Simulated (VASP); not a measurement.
Runs of VASP 6.6.1 on GaW2. The structure is that of space group Fm-3m (No. 225), or close to it. The cells are those of the table. 

```csv
task,cell,k mesh,cutoff (eV),gap on the mesh (eV),pressure (GPa),relaxed volume (Å³/atom)
single point,"a = 4.208 Å, angles 60.0°, 3 atoms",14 × 14 × 14,520,none,0.4,-
relaxation of cell and atoms,"relaxed from a = 4.207 Å, angles 60.0°, 3 atoms",14 × 14 × 14,600,-,0.0,17.60
relaxation of cell and atoms,"relaxed from a = 4.095 Å, angles 60.0°, 3 atoms",6 × 6 × 6,600,-,-0.1,17.60
single point,"a = 4.207 Å, angles 60.0°, 3 atoms",6 × 6 × 6,520,none,(a),-
```

Alike in all rows: level PBE; potentials or basis VASP PAW PBE potentials, release 64 (Ga_d, W_sv); no spin polarisation; smearing gaussian 0.1 eV.

Estimate the missing entries.

(a) 0.5.

Caveats: spin-orbit coupling is left out, which moves the levels of the heavy elements; the highest band isn't always empty, so the run may have too few bands (at least some runs).

A k mesh can miss the band edges, and the runs leave out spin-orbit coupling on Ga, W.

A gap of «none» marks levels without a gap at the run's occupations.

Wall time of the runs with 3 atoms in the input: PBE single point (2 runs), 9.4 to 62 s each; PBE cell relaxation (2 runs), 57 s to 5.7 min each. They ran on one MPI rank of Intel Xeon 6975P-C (Granite Rapids). Launch command: `mpirun -np 1 vasp_std > vasp.out`. The times give a sense of scale, and aren't a controlled comparison. The hosts were shared with other jobs.

A closer look at the VASP input:

The output of one of the VASP runs behind these results (GaW2, PBE, 6×6×6 mesh) holds a warning:

```
Your highest band is occupied at some k-points! Unless you are
performing a calculation for an insulator or semiconductor, without
unoccupied bands, you have included TOO FEW BANDS!! Please increase
the parameter NBANDS in file INCAR to ensure that the highest band
is unoccupied at all k-points. It is always recommended to include
a few unoccupied bands to accelerate the convergence of
molecular-dynamics runs (even for insulators or semiconductors),
since the presence of unoccupied bands improves wavefunction
prediction and helps to suppress 'band-crossings'.
```

With 24 bands the highest one wasn't always empty. A run without an empty band can't tell whether further states should be occupied, and if they should, its results are off.

The run was repeated with this line in the INCAR, and nothing else changed:

```
NBANDS = 34
```

The warning no longer appears.

|  | first run | second run |
| --- | --- | --- |
| relaxed volume per atom (Å³) | 17.60 | 17.60 |

Here the values hardly move, which could only be known by checking.

Both runs used VASP 6.6.1, the later one in a build with local bug fixes. The second took 72 s on one core of an Intel Xeon 6975P-C, on a shared host.
